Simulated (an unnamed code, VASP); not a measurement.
**Cross-check of CuI (Marshite) between VASP and the unnamed code**

Aim: how closely do two programs agree when they are given the same cell, functional and k mesh? The cell is taken from a series of runs on this material, whose earlier steps may have relaxed, scaled, displaced or heated it; both programs get it as it stands.

Calculated with the unnamed code; plane waves, with VASP 6.6.1 beside it; zone-centre phonons at PBEsol.

## (1) The structure

It takes space group F-43m (No. 216, cubic). The conventional cell has a = 5.939 Å, b = 5.939 Å, c = 5.939 Å, α = 90.00°, β = 90.00°, γ = 90.00°. I has 4 Cu at 2.57 Å nearest. Nearest to Cu lie 4 I at 2.57 Å. Farther neighbours and most contacts between anions are not listed.

## (2) VASP: zone-centre phonons, PBEsol

Second derivatives magnify differences that forces hide, and they need a tight electronic threshold.

Lines of VASP's logs that name or quote its potential files are left out.

Input file INCAR:

```
SYSTEM = CuI
PREC = Accurate
ENCUT = 400
EDIFF = 1E-08
NELM = 100
ISMEAR = 0
SIGMA = 0.01
LREAL = .FALSE.
ALGO = Normal
GGA = PS
NBANDS = 15
LASPH = .TRUE.
LORBIT = 11
LWAVE = .FALSE.
LCHARG = .FALSE.
KPAR = 2
ISIF = 2
IBRION = 8
LEPSILON = .TRUE.
```

Input file POSCAR:

```
CuI
1.0
    0.0000000000      2.9696023530      2.9696023530
    2.9696023530      0.0000000000      2.9696023530
    2.9696023530      2.9696023530      0.0000000000
I Cu
1 1
Direct
    0.0000000000      0.0000000000      0.0000000000
    0.7500000000      0.7500000000      0.7500000000
```

Input file KPOINTS:

```
Automatic mesh
0
Gamma
6 6 6
0 0 0
```

The projector-augmented-wave data sets are I and Cu (PBE family, release 64).

On the command line:

```sh
$ mpirun -np 2 vasp_std
```

Numbers of over 12 decimals in the logs are rounded to 6 here.

Log:

```text
[banner, memory and clock lines left out]
running    2 mpi-ranks, on    1 nodes
 distrk:  each k-point on    1 cores,    2 groups
 distr:  one band on    1 cores,    1 groups

 POSCAR found type information on POSCAR I Cu
 POSCAR found :  2 types and       2 ions
|                                                                             |
|               ----> ADVICE to this user running VASP <----                  |
|                                                                             |
|     You enforced a specific xc type in the INCAR file but a different       |
|     [... a line on the potential file left out ...]
|     I HOPE YOU KNOW WHAT YOU ARE DOING!                                     |
|                                                                             |

 LDA part: xc-table for (Slater+PW92), standard interpolation
 POSCAR, INCAR and KPOINTS ok, starting setup
 FFT: planning ... GRIDC
 FFT: planning ... GRID_SOFT
 FFT: planning ... GRID
 WAVECAR not read
 entering main loop
       N       E                     dE             d eps       ncg     rms          rms(c)
DAV:   1     0.870183824956E+02    0.87018E+02   -0.63263E+03   480   0.102E+03
DAV:   2    -0.168686697001E+01   -0.88705E+02   -0.82224E+02   501   0.222E+02
DAV:   3    -0.653661715558E+01   -0.48498E+01   -0.47894E+01   649   0.573E+01
DAV:   4    -0.665260791648E+01   -0.11599E+00   -0.11594E+00   550   0.823E+00
DAV:   5    -0.665923204824E+01   -0.66241E-02   -0.66240E-02   750   0.222E+00    0.624E+00
DAV:   6    -0.656600389030E+01    0.93228E-01   -0.44925E+00   487   0.594E+01    0.409E+00
DAV:   7    -0.631991350865E+01    0.24609E+00   -0.10395E+00   529   0.363E+01    0.177E+00
DAV:   8    -0.632149615621E+01   -0.15826E-02   -0.68559E-02   735   0.485E+00    0.642E-01
DAV:   9    -0.631688752664E+01    0.46086E-02   -0.16655E-02   572   0.381E+00    0.241E-01
DAV:  10    -0.631699246995E+01   -0.10494E-03   -0.80237E-04   621   0.234E-01    0.200E-01
DAV:  11    -0.631691441142E+01    0.78059E-04   -0.22480E-04   629   0.477E-01    0.528E-02
DAV:  12    -0.631691670101E+01   -0.22896E-05   -0.14212E-04   776   0.276E-01    0.451E-02
DAV:  13    -0.631691789443E+01   -0.11934E-05   -0.97832E-06   550   0.215E-02    0.420E-02
DAV:  14    -0.631691885396E+01   -0.95953E-06   -0.11720E-06   649   0.156E-02    0.884E-03
DAV:  15    -0.631691795752E+01    0.89644E-06   -0.14226E-06   628   0.397E-02    0.154E-02
DAV:  16    -0.631691758034E+01    0.37718E-06   -0.64982E-07   768   0.188E-02    0.656E-03
DAV:  17    -0.631691742238E+01    0.15796E-06   -0.12814E-07   689   0.959E-03    0.109E-03
DAV:  18    -0.631691748085E+01   -0.58472E-07   -0.70228E-09   345   0.157E-03    0.101E-03
DAV:  19    -0.631691748936E+01   -0.85151E-08   -0.43754E-09   289   0.563E-04
   1 F= -.63169175E+01 E0= -.63169175E+01  d E =-.314692E-25
 Linear response reoptimize wavefunctions to high precision
DAV:   1    -0.631691748863E+01    0.73578E-09   -0.75518E-10   422   0.457E-04
DAV:   2    -0.631691748874E+01   -0.10732E-09   -0.24085E-10   296   0.160E-04
DAV:   3    -0.631691748872E+01    0.13188E-10   -0.71979E-11   303   0.132E-04
 Linear response G [H, r] |phi>, progress :
  Direction:   1
       N       E                     dE             d eps       ncg     rms
RMM:   1    -0.638576624049E+02   -0.63858E+02    0.73682E+01   723   0.194E+02
RMM:   2    -0.628812538281E+02    0.97641E+00   -0.10790E+01   733   0.488E+01
RMM:   3    -0.650367944458E+02   -0.21555E+01   -0.75693E+00   835   0.181E+01
RMM:   4    -0.652079055670E+02   -0.17111E+00   -0.68458E-01   856   0.503E+00
RMM:   5    -0.652185392615E+02   -0.10634E-01   -0.38642E-02   840   0.138E+00
RMM:   6    -0.652192534648E+02   -0.71420E-03   -0.39339E-03   857   0.423E-01
RMM:   7    -0.652193490077E+02   -0.95543E-04   -0.46369E-04   836   0.131E-01
RMM:   8    -0.652193599563E+02   -0.10949E-04    0.55498E-05   854   0.337E-02
RMM:   9    -0.652193684616E+02   -0.85052E-05   -0.17774E-07   845   0.106E-02
RMM:  10    -0.652193690942E+02   -0.63264E-06   -0.27320E-06   858   0.360E-03
RMM:  11    -0.652193687751E+02    0.31909E-06    0.10291E-06   848   0.114E-03
RMM:  12    -0.652193688515E+02   -0.76367E-07    0.33390E-07   741   0.405E-04
RMM:  13    -0.652193688609E+02   -0.94095E-08    0.24315E-07   613   0.148E-04
RMM:  14    -0.652193688600E+02    0.94110E-09    0.25479E-07   507   0.755E-05
RMM:  15    -0.652193688606E+02   -0.58904E-09    0.24868E-07   454   0.520E-05
RMM:  16    -0.652193688589E+02    0.16854E-08    0.26530E-07   418   0.464E-05
RMM:  17    -0.652193688611E+02   -0.22034E-08    0.24429E-07   389   0.440E-05
RMM:  18    -0.652193688586E+02    0.24708E-08    0.26690E-07   350   0.450E-05
RMM:  19    -0.652193688631E+02   -0.44781E-08    0.22058E-07   313   0.440E-05
 Linear response G [H, r] |phi>, progress :
  Direction:   2
[...]
RMM:   9    -0.116339168710E+01   -0.54853E-07   -0.29103E-07   778   0.217E-03
RMM:  10    -0.116339168807E+01   -0.97218E-09   -0.21887E-08   693   0.776E-04
 change of polarisation eV/A/(eV/A) component  2 :     0.893     2.327    -0.336
 dielectric tensor                  component  2 :     3.084     9.039    -1.161
 Linear response to external field (no local field effect), progress :
  Direction:   3
[...]
RMM:   3    -0.957835506793E+00    0.17370E-01    0.14177E-02  2168   0.150E+00    0.797E-01
RMM:   4    -0.983673783161E+00   -0.25838E-01   -0.33273E-02  2249   0.130E+00    0.160E-01
RMM:   5    -0.992238539488E+00   -0.85648E-02   -0.50445E-03  2309   0.438E-01    0.519E-02
RMM:   6    -0.996234836841E+00   -0.39963E-02   -0.43019E-04  2249   0.161E-01    0.244E-02
RMM:   7    -0.996298199298E+00   -0.63362E-04   -0.63712E-05  2196   0.705E-02    0.227E-02
RMM:   8    -0.996385967238E+00   -0.87768E-04    0.44981E-06  2203   0.346E-02    0.104E-02
RMM:   9    -0.996655631071E+00   -0.26966E-03   -0.64660E-06  2409   0.147E-02    0.205E-03
RMM:  10    -0.996643957077E+00    0.11674E-04   -0.25583E-06  2365   0.495E-03    0.126E-03
RMM:  11    -0.996653418865E+00   -0.94618E-05    0.20299E-06  2292   0.224E-03    0.325E-04
RMM:  12    -0.996655205749E+00   -0.17869E-05   -0.59148E-07  2476   0.835E-04    0.180E-04
RMM:  13    -0.996655290380E+00   -0.84632E-07    0.79166E-08  2354   0.293E-04    0.448E-05
RMM:  14    -0.996655058142E+00    0.23224E-06    0.14352E-09  2014   0.108E-04    0.329E-05
RMM:  15    -0.996655041460E+00    0.16682E-07   -0.14197E-09  1264   0.482E-05    0.535E-06
 change of polarisation eV/A/(eV/A) component  2 :     0.470     1.889     0.136
 dielectric tensor                  component  2 :     1.624     7.527     0.470
 Linear response to external field, progress :
  Direction:   3
       N       E                     dE             d eps       ncg     rms          rms(c)
RMM:   1    -0.513132864957E+00   -0.51313E+00   -0.26254E-01  1991   0.180E+01
RMM:   2    -0.975199563726E+00   -0.46207E+00    0.52664E-02  2178   0.252E+00    0.133E+00
RMM:   3    -0.957841593989E+00    0.17358E-01    0.14092E-02  2167   0.149E+00    0.797E-01
RMM:   4    -0.983708633070E+00   -0.25867E-01   -0.33562E-02  2249   0.130E+00    0.160E-01
RMM:   5    -0.992223018636E+00   -0.85144E-02   -0.49484E-03  2314   0.438E-01    0.520E-02
RMM:   6    -0.996228072817E+00   -0.40051E-02   -0.46067E-04  2235   0.164E-01    0.245E-02
RMM:   7    -0.996301073340E+00   -0.73001E-04   -0.37267E-05  2189   0.720E-02    0.231E-02
RMM:   8    -0.996383026548E+00   -0.81953E-04   -0.20163E-05  2232   0.344E-02    0.104E-02
RMM:   9    -0.996652994775E+00   -0.26997E-03   -0.46679E-06  2412   0.141E-02    0.204E-03
RMM:  10    -0.996645197236E+00    0.77975E-05   -0.10393E-06  2372   0.464E-03    0.133E-03
RMM:  11    -0.996653632283E+00   -0.84350E-05    0.70489E-07  2299   0.204E-03    0.275E-04
RMM:  12    -0.996655032278E+00   -0.14000E-05    0.40285E-07  2490   0.761E-04    0.159E-04
RMM:  13    -0.996655231049E+00   -0.19877E-06    0.96104E-08  2322   0.270E-04    0.448E-05
RMM:  14    -0.996655030875E+00    0.20017E-06   -0.10517E-08  1982   0.103E-04    0.282E-05
RMM:  15    -0.996654953737E+00    0.77138E-07    0.52911E-09  1245   0.466E-05    0.531E-06
 change of polarisation eV/A/(eV/A) component  3 :     0.356     0.282     1.889
 dielectric tensor                  component  3 :     1.229     0.973     7.527
 Linear response DOF=           2
 Linear response progress:
  Degree of freedom:   1/  2
       N       E                     dE             d eps       ncg     rms          rms(c)
RMM:   1    -0.757206448300E-01   -0.75721E-01    0.92486E-02  3058   0.224E+00
RMM:   2    -0.767573432223E-01   -0.10367E-02   -0.64908E-03  2124   0.933E-01    0.105E-01
RMM:   3    -0.774271426750E-01   -0.66980E-03   -0.24308E-03  2386   0.328E-01    0.448E-02
RMM:   4    -0.775039584336E-01   -0.76816E-04   -0.22165E-04  2435   0.994E-02    0.446E-02
RMM:   5    -0.775880665312E-01   -0.84108E-04   -0.29043E-05  2376   0.371E-02    0.321E-03
RMM:   6    -0.775746865049E-01    0.13380E-04   -0.29622E-06  2367   0.110E-02    0.146E-03
RMM:   7    -0.775625142819E-01    0.12172E-04   -0.13517E-07  2304   0.471E-03    0.755E-04
RMM:   8    -0.775597732853E-01    0.27410E-05   -0.19117E-07  2247   0.249E-03    0.734E-04
RMM:   9    -0.775590921113E-01    0.68117E-06   -0.39703E-08  2528   0.102E-03    0.561E-04
RMM:  10    -0.775596055335E-01   -0.51342E-06   -0.21509E-08  2437   0.313E-04    0.275E-04
RMM:  11    -0.775595759529E-01    0.29581E-07   -0.20094E-08  2435   0.142E-04    0.121E-04
RMM:  12    -0.775593941063E-01    0.18185E-06    0.37308E-09  2263   0.610E-05    0.555E-05
RMM:  13    -0.775593525221E-01    0.41584E-07    0.33644E-09  2488   0.297E-05    0.270E-06
RMM:  14    -0.775593366216E-01    0.15901E-07    0.44697E-10  2548   0.107E-05    0.283E-06
RMM:  15    -0.775593299129E-01    0.67087E-08    0.18591E-10  2396   0.368E-06    0.185E-06
 first order change of Fermi-energy   0.45959E-03
 force on displaced ion       1 direction 1 :  -3.258   0.000   0.000
 Born effective charge ion    1 direction 1 :  -1.181   0.000   0.000
 Linear response progress:
  Degree of freedom:   2/  2
       N       E                     dE             d eps       ncg     rms          rms(c)
RMM:   1    -0.246094602445E+00   -0.24609E+00   -0.12418E-01  1972   0.482E+00
RMM:   2    -0.246032028069E+00    0.62574E-04   -0.81465E-03  1924   0.100E+00    0.783E-02
RMM:   3    -0.246335307026E+00   -0.30328E-03   -0.86938E-04  2162   0.230E-01    0.490E-02
RMM:   4    -0.246694032448E+00   -0.35873E-03   -0.87573E-05  2236   0.744E-02    0.623E-03
RMM:   5    -0.246664199694E+00    0.29833E-04   -0.57514E-06  2296   0.179E-02    0.333E-03
RMM:   6    -0.246661411362E+00    0.27883E-05   -0.49424E-07  2339   0.671E-03    0.161E-03
RMM:   7    -0.246667406470E+00   -0.59951E-05   -0.12371E-07  2346   0.270E-03    0.673E-04
RMM:   8    -0.246665882550E+00    0.15239E-05   -0.18519E-08  2280   0.963E-04    0.402E-04
RMM:   9    -0.246665020799E+00    0.86175E-06   -0.11763E-09  2326   0.346E-04    0.202E-04
RMM:  10    -0.246664602286E+00    0.41851E-06   -0.33733E-09  2355   0.116E-04    0.233E-05
RMM:  11    -0.246664752929E+00   -0.15064E-06   -0.58766E-11  2402   0.470E-05    0.129E-05
RMM:  12    -0.246664769380E+00   -0.16451E-07   -0.21168E-12  2408   0.178E-05    0.335E-06
RMM:  13    -0.246664787826E+00   -0.18446E-07    0.40680E-11  2418   0.627E-06    0.611E-07
RMM:  14    -0.246664787505E+00    0.32076E-09   -0.25339E-11  2229   0.289E-06    0.124E-06
 first order change of Fermi-energy  -0.57739E-04
 force on displaced ion       2 direction 1 :  -3.276  -0.000  -0.000
 Born effective charge ion    2 direction 1 :   1.075   0.000   0.000
 Born effective charges drift removed
 Linear response finished
```

From OUTCAR (step 2):

```text
ion  position               nearest neighbor table
   1  0.000  0.000  0.000-   2 2.57   2 2.57   2 2.57   2 2.57
   2  0.750  0.750  0.750-   1 2.57   1 2.57   1 2.57   1 2.57

  LATTYP: Found a face centered cubic cell.
 ALAT       =     5.9392047060

 Subroutine GETGRP returns: Found 24 space group operations
 (whereof 24 operations were pure point group operations)

The static configuration has the point symmetry T_d .

 Found     16 irreducible k-points:

   k-points           NKPTS =     16   k-points in BZ     NKDIM =     16   number of bands    NBANDS=     15

   dimension x,y,z NGX =    28 NGY =   28 NGZ =   28
   dimension x,y,z NGXF=    56 NGYF=   56 NGZF=   56

   ENCUT  =  400.0 eV  29.40 Ry    5.42 a.u.   6.85  6.85  6.85*2*pi/ulx,y,z

   NELECT =      18.0000    total number of electrons

 k-points in reciprocal lattice and weights: Automatic mesh
   0.00000000  0.00000000  0.00000000       0.005
   0.16666667  0.00000000  0.00000000       0.037
   0.33333333  0.00000000  0.00000000       0.037
   0.50000000  0.00000000  0.00000000       0.019
   0.16666667  0.16666667  0.00000000       0.028
   0.33333333  0.16666667  0.00000000       0.111
   0.50000000  0.16666667  0.00000000       0.111
  -0.33333333  0.16666667  0.00000000       0.111
  -0.16666667  0.16666667  0.00000000       0.056
[...]
-0.33333333  0.33333333  0.16666667       0.111
  -0.33333333  0.50000000  0.16666667       0.056

 average (electrostatic) potential at core
       1 -91.7041       2 -65.3008

  Total       -0.0222225     -0.0222225     -0.0222225     -0.0000000      0.0000000      0.0000000
  in kB       -0.6797950     -0.6797950     -0.6797950     -0.0000000      0.0000000      0.0000000
  external PRESSURE =      -0.6797950 kB  Pullay stress =       0.0000000 kB

  energy-cutoff  :      400.00
  volume of cell :       52.38
      direct lattice vectors                 reciprocal lattice vectors
     0.000000000  2.969602353  2.969602353    -0.168372711  0.168372711  0.168372711
     2.969602353  0.000000000  2.969602353     0.168372711 -0.168372711  0.168372711
     2.969602353  2.969602353  0.000000000     0.168372711  0.168372711 -0.168372711

 POSITION                                       TOTAL-FORCE (eV/Angst)
 -----------------------------------------------------------------------------------
      0.00000      0.00000      0.00000         0.000000      0.000000      0.000000
      4.45440      4.45440      4.45440        -0.000000     -0.000000     -0.000000
 -----------------------------------------------------------------------------------
    total drift:                               -0.000001     -0.000001     -0.000001

 MACROSCOPIC STATIC DIELECTRIC TENSOR (including local field effects in DFT)
 ------------------------------------------------------
           7.526892    -0.000000    -0.000000
           0.000000     7.526892     0.000000
           0.000000     0.000000     7.526892
 ------------------------------------------------------

 PIEZOELECTRIC TENSOR (including local field effects)  for field in x, y, z        (C/m^2)
          XX          YY          ZZ          XY          YZ          ZX
  --------------------------------------------------------------------------------
  x     0.00000    -0.00000    -0.00000     0.00000    -0.35384     0.00000
  y     0.00000     0.00000     0.00000    -0.00000     0.00000    -0.35384
  z     0.00000     0.00000     0.00000    -0.35384    -0.00000     0.00000

 BORN EFFECTIVE CHARGES (including local field effects) (in |e|, cummulative output)
 ---------------------------------------------------------------------------------
 ion    1
    1    -1.12891     0.00000     0.00000
    2     0.00000    -1.12891     0.00000
    3     0.00000     0.00000    -1.12891
 ion    2
    1     1.12891     0.00000     0.00000
    2     0.00000     1.12891     0.00000
    3     0.00000     0.00000     1.12891

 Eigenvectors and eigenvalues of the dynamical matrix
 ----------------------------------------------------

   1 f  =    4.344412 THz    27.296743 2PiTHz  144.913972 cm-1    17.967035 meV
             X         Y         Z           dx          dy          dz
      0.000000  0.000000  0.000000     0.576554    0.000000    0.000000
      4.454404  4.454404  4.454404    -0.817059    0.000000    0.000000

   2 f  =    4.344412 THz    27.296743 2PiTHz  144.913972 cm-1    17.967035 meV
             X         Y         Z           dx          dy          dz
      0.000000  0.000000  0.000000     0.000000    0.000000   -0.576554
      4.454404  4.454404  4.454404     0.000000    0.000000    0.817059

   3 f  =    4.344412 THz    27.296743 2PiTHz  144.913972 cm-1    17.967035 meV
             X         Y         Z           dx          dy          dz
      0.000000  0.000000  0.000000    -0.000000   -0.576554    0.000000
      4.454404  4.454404  4.454404     0.000000    0.817059    0.000000

   4 f/i=    0.005752 THz     0.036138 2PiTHz    0.191850 cm-1     0.023786 meV
             X         Y         Z           dx          dy          dz
      0.000000  0.000000  0.000000     0.077587   -0.813367    0.000000
      4.454404  4.454404  4.454404     0.054749   -0.573949    0.000000

   5 f/i=    0.005752 THz     0.036138 2PiTHz    0.191850 cm-1     0.023786 meV
             X         Y         Z           dx          dy          dz
      0.000000  0.000000  0.000000    -0.813367   -0.077587    0.000000
      4.454404  4.454404  4.454404    -0.573949   -0.054749    0.000000

   6 f/i=    0.005752 THz     0.036138 2PiTHz    0.191850 cm-1     0.023786 meV
             X         Y         Z           dx          dy          dz
      0.000000  0.000000  0.000000     0.000000    0.000000    0.817059
      4.454404  4.454404  4.454404     0.000000    0.000000    0.576554

 MACROSCOPIC STATIC DIELECTRIC TENSOR IONIC CONTRIBUTION
 ------------------------------------------------------
           1.347785    -0.000000    -0.000000
          -0.000000     1.347785     0.000000
          -0.000000     0.000000     1.347785
 ------------------------------------------------------

 ELASTIC MODULI CONTR FROM IONIC RELAXATION (kBar)
 Direction    XX          YY          ZZ          XY          YZ          ZX
 --------------------------------------------------------------------------------
 XX          -0.0000      0.0000      0.0000     -0.0000      0.0000      0.0000
 YY           0.0000     -0.0000      0.0000     -0.0000     -0.0000     -0.0000
 ZZ           0.0000      0.0000     -0.0000      0.0000     -0.0000      0.0000
 XY          -0.0000     -0.0000      0.0000   -179.6992      0.0000      0.0000
 YZ           0.0000     -0.0000     -0.0000      0.0000   -179.6992      0.0000
 ZX           0.0000     -0.0000      0.0000      0.0000      0.0000   -179.6992
 --------------------------------------------------------------------------------

 PIEZOELECTRIC TENSOR IONIC CONTR  for field in x, y, z        (C/m^2)
          XX          YY          ZZ          XY          YZ          ZX
  --------------------------------------------------------------------------------
  x    -0.00000     0.00000     0.00000    -0.00000     0.46308    -0.00000
  y    -0.00000     0.00000    -0.00000    -0.00000    -0.00000     0.46308
  z     0.00000     0.00000    -0.00000     0.46308    -0.00000     0.00000
```

Energies printed during the response cycles are not total energies of the cell. The dielectric response converges more slowly with the mesh than energies do, so tensor and charges may still move on a finer one.

## Rerun: too coarse a k mesh for the dielectric tensor

The dielectric tensor of VASP's phonon run in step 2 comes from a 6×6×6 mesh. It converges far more slowly with the k mesh than the energy does, because the transitions with the least energy weigh most and often lie in a small part of the zone. VASP doesn't warn of that, so only denser meshes can show it.

The rerun has a denser mesh (without the modes, to save time). Changes to INCAR:

```diff
-IBRION = 8
```

KPOINTS:

```
Automatic mesh
0
Gamma
18 18 18
0 0 0
```

VASP rounds the bands to 16 for these ranks. Before and after:

| run | k mesh | ε∞ xx | Born charge xx of the first I (e) | Born charge xx of the first Cu (e) |
| --- | --- | --- | --- | --- |
| first run | 6×6×6 | 7.527 | -1.129 | 1.129 |
| the same again | 6×6×6 | 7.527 | -1.129 | 1.129 |
| test | 9×9×9 | 6.795 | -1.021 | 1.021 |
| test | 12×12×12 | 6.679 | -1.009 | 1.009 |
| rerun | 18×18×18 | 6.650 | -1.007 | 1.007 |

The last two rows agree within 0.030 in ε∞ and 0.003 e, so these results are converged in this setting to about that. The first run was on 2 MPI ranks of AMD EPYC 7R43 (Zen 3), shared host. The new runs used another build of VASP 6.6.1, on 16 MPI ranks of AMD EPYC (Zen 4) in a virtual machine, shared host.

ε∞ xx goes from 7.527 to 6.650 (-11.7 %), the Born charge xx of the first I goes from -1.129 to -1.007 e (-10.8 %) and the Born charge xx of the first Cu goes from 1.129 to 1.007 e (-10.8 %). These values supersede the first ones. Other numbers and conclusions above still rest on the first settings, and may be off too.

(Continued in part 2 of 2.)

[Lines on the potential files, build, host, timing and source positions are cut from VASP's logs without a mark.]

[Logs are printed without paths, hosts, clocks, repeated set-up lines and the standing remarks that a program may print on its own settings, such as how far it seeks lower states.]

[Hosts, paths, dates, database ids (printed as entryN), source tags and the programs' standing remarks are cut or masked in the printed files.]
